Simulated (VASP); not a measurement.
A run of VASP 6.6.1 is set up as follows.

Contents of INCAR:

```
PREC = Accurate ; ENCUT = 600
EDIFF = 1E-6 ; ISMEAR = 0
SIGMA = 0.1 ; LREAL = F
LASPH = T ; NELM = 80
ALGO = Normal ; ISIF = 3
LWAVE = F ; LCHARG = F
GGA = PE ; IBRION = 2
NSW = 90 ; EDIFFG = -0.04
```

KPOINTS

```
regular mesh
0
Gamma
  6 6 2
```

Contents of POSCAR:

```
Si5Ge
1.0
    2.8211855700      0.0000000000      0.0000000000
   -1.4105927900      2.4432183800      0.0000000000
    0.0000000000      0.0000000000     13.8209302600
Si Ge
5 1
Direct
    0.6666666700      0.3333333300      0.6666666700
    0.3333333300      0.6666666700      0.8333333300
    0.6666666700      0.3333333300      0.1666666700
    0.3333333300      0.6666666700      0.3333333300
    0.0000000000      0.0000000000      0.5000000000
    0.0000000000      0.0000000000      0.0000000000
```

Potentials or basis: VASP PAW PBE potentials, release 64 (Si, Ge_d).

The run is started by

```bash
$ cat potpaw_PBE.64/Si/POTCAR potpaw_PBE.64/Ge_d/POTCAR > POTCAR
$ mpirun -np 1 vasp_std > vasp.out
```

(1) Estimate the relaxed cell.

(2) Predict the space group after relaxing (to 0.05 Å).

Results:

(1) a = 2.958 Å, b = 2.958 Å, c = 12.428 Å, α = 90.00°, β = 90.00°, γ = 120.00°.

(2) P-3m1 (No. 164).

Caveat: the k points lie up to 0.41 Å⁻¹ apart in the final cell.

The PBE cell relaxation behind this (6 atoms in its input) took 12 min of wall time on one MPI rank of Intel Xeon 6975P-C (Granite Rapids). The host was shared, so the time is rough.

A closer look at the VASP input:

The output of the VASP run above holds a warning:

```
Your highest band is occupied at some k-points! Unless you are
performing a calculation for an insulator or semiconductor, without
unoccupied bands, you have included TOO FEW BANDS!! Please increase
the parameter NBANDS in file INCAR to ensure that the highest band
is unoccupied at all k-points. It is always recommended to include
a few unoccupied bands to accelerate the convergence of
molecular-dynamics runs (even for insulators or semiconductors),
since the presence of unoccupied bands improves wavefunction
prediction and helps to suppress 'band-crossings'.
```

With 21 bands the highest one wasn't always empty. A run without an empty band can't tell whether further states should be occupied, and if they should, its results are off.

The run was repeated with this line in the INCAR, and nothing else changed:

```
NBANDS = 30
```

The warning no longer appears.

|  | first run | second run |
| --- | --- | --- |
| relaxed length of the first cell vector (Å) | 2.958 | 2.958 |
| relaxed length of the third cell vector (Å) | 12.428 | 12.432 |

Here the values hardly move, which could only be known by checking.

Both runs used VASP 6.6.1, the later one in a build with local bug fixes. The second took 15 min on one core of an Intel Xeon Platinum 8375C, on a shared host.
